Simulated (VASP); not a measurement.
Input of a VASP 6.6.1 run:

File INCAR:

```
SYSTEM = YTiS3
ALGO = Normal ; EDIFF = 1E-7
EDIFFG = -0.01 ; ENCUT = 600
IBRION = 2 ; ISIF = 3
ISMEAR = -1 ; LASPH = .TRUE.
LCHARG = .FALSE. ; LREAL = .FALSE.
LWAVE = .FALSE. ; NELM = 60
NSW = 100 ; PREC = Accurate
SIGMA = 0.02
```

Contents of KPOINTS:

```
k-points
0
G
  4 4 4
  0 0 0
```

POSCAR

```
YTiS3
1.0
    5.0787000000      0.0000000000      0.0000000000
    0.0000000000      5.0787000000      0.0000000000
    0.0000000000      0.0000000000      5.0787000000
Y Ti S
1 1 3
Direct
    0.0000000000      0.0000000000      0.0000000000
    0.5000000000      0.5000000000      0.5000000000
    0.5000000000      0.5000000000      0.0000000000
    0.5000000000      0.0000000000      0.5000000000
    0.0000000000      0.5000000000      0.5000000000
```

Potentials or basis: VASP PAW LDA potentials, release 64 (Y_sv, Ti_sv, S).

Run with:

```console
$ cat potpaw_LDA.64/Y_sv/POTCAR potpaw_LDA.64/Ti_sv/POTCAR potpaw_LDA.64/S/POTCAR > POTCAR
$ mpirun -np 1 vasp_std > vasp.out
```

Task: Predict the space group after relaxing (to 0.05 Å).

Result: Pm-3m (No. 221).

Task: Predict the relaxed cell.

Result: a = 4.578 Å, b = 4.578 Å, c = 4.578 Å, α = 90.00°, β = 90.00°, γ = 90.00°.

Final structure:
```cif
data_structure
_symmetry_space_group_name_H-M 'P 1'
_symmetry_Int_Tables_number 1
_cell_length_a 4.5777
_cell_length_b 4.5777
_cell_length_c 4.5777
_cell_angle_alpha 90.000
_cell_angle_beta 90.000
_cell_angle_gamma 90.000
_cell_volume 95.93
loop_
_atom_site_label
_atom_site_type_symbol
_atom_site_fract_x
_atom_site_fract_y
_atom_site_fract_z
_atom_site_occupancy
Y1 Y 0.00000 0.00000 0.00000 1
Ti1 Ti 0.50000 0.50000 0.50000 1
S1 S 0.50000 0.50000 0.00000 1
S2 S 0.50000 0.00000 0.50000 1
S3 S 0.00000 0.50000 0.50000 1
```

Cost: the LDA cell relaxation behind this (5 atoms in its input) needed 2.6 min on one MPI rank of AMD EPYC 7R43 (Zen 3). The host was shared, so the time is rough.

Refining the calculation:

The output of the VASP run above holds a warning:

```
Your highest band is occupied at some k-points! Unless you are
performing a calculation for an insulator or semiconductor, without
unoccupied bands, you have included TOO FEW BANDS!! Please increase
the parameter NBANDS in file INCAR to ensure that the highest band
is unoccupied at all k-points. It is always recommended to include
a few unoccupied bands to accelerate the convergence of
molecular-dynamics runs (even for insulators or semiconductors),
since the presence of unoccupied bands improves wavefunction
prediction and helps to suppress 'band-crossings'.
```

With 24 bands the highest one wasn't always empty. A run without an empty band can't tell whether further states should be occupied, and if they should, its results are off.

The run was repeated with this line in the INCAR, and nothing else changed:

```
NBANDS = 34
```

The warning no longer appears.

|  | first run | second run |
| --- | --- | --- |
| energy per atom, σ → 0 (eV) | -7.2619 | -7.2649 |
| relaxed volume per atom (Å³) | 19.19 | 19.18 |
| relaxed length of the first cell vector (Å) | 4.578 | 4.577 |

With the change the energy per atom falls by 0.0030 eV. As far as this setting goes, the second run's values are the better ones. But the second run ends far from its input cell, whose plane waves it kept, so it should be relaxed again from there. The other settings and the input cell are as before, and weren't tested.

Both runs used VASP 6.6.1, the later one in a build with local bug fixes that don't change this comparison. The second took 101 s on one core of an Intel Xeon 6975P-C, on a shared host.
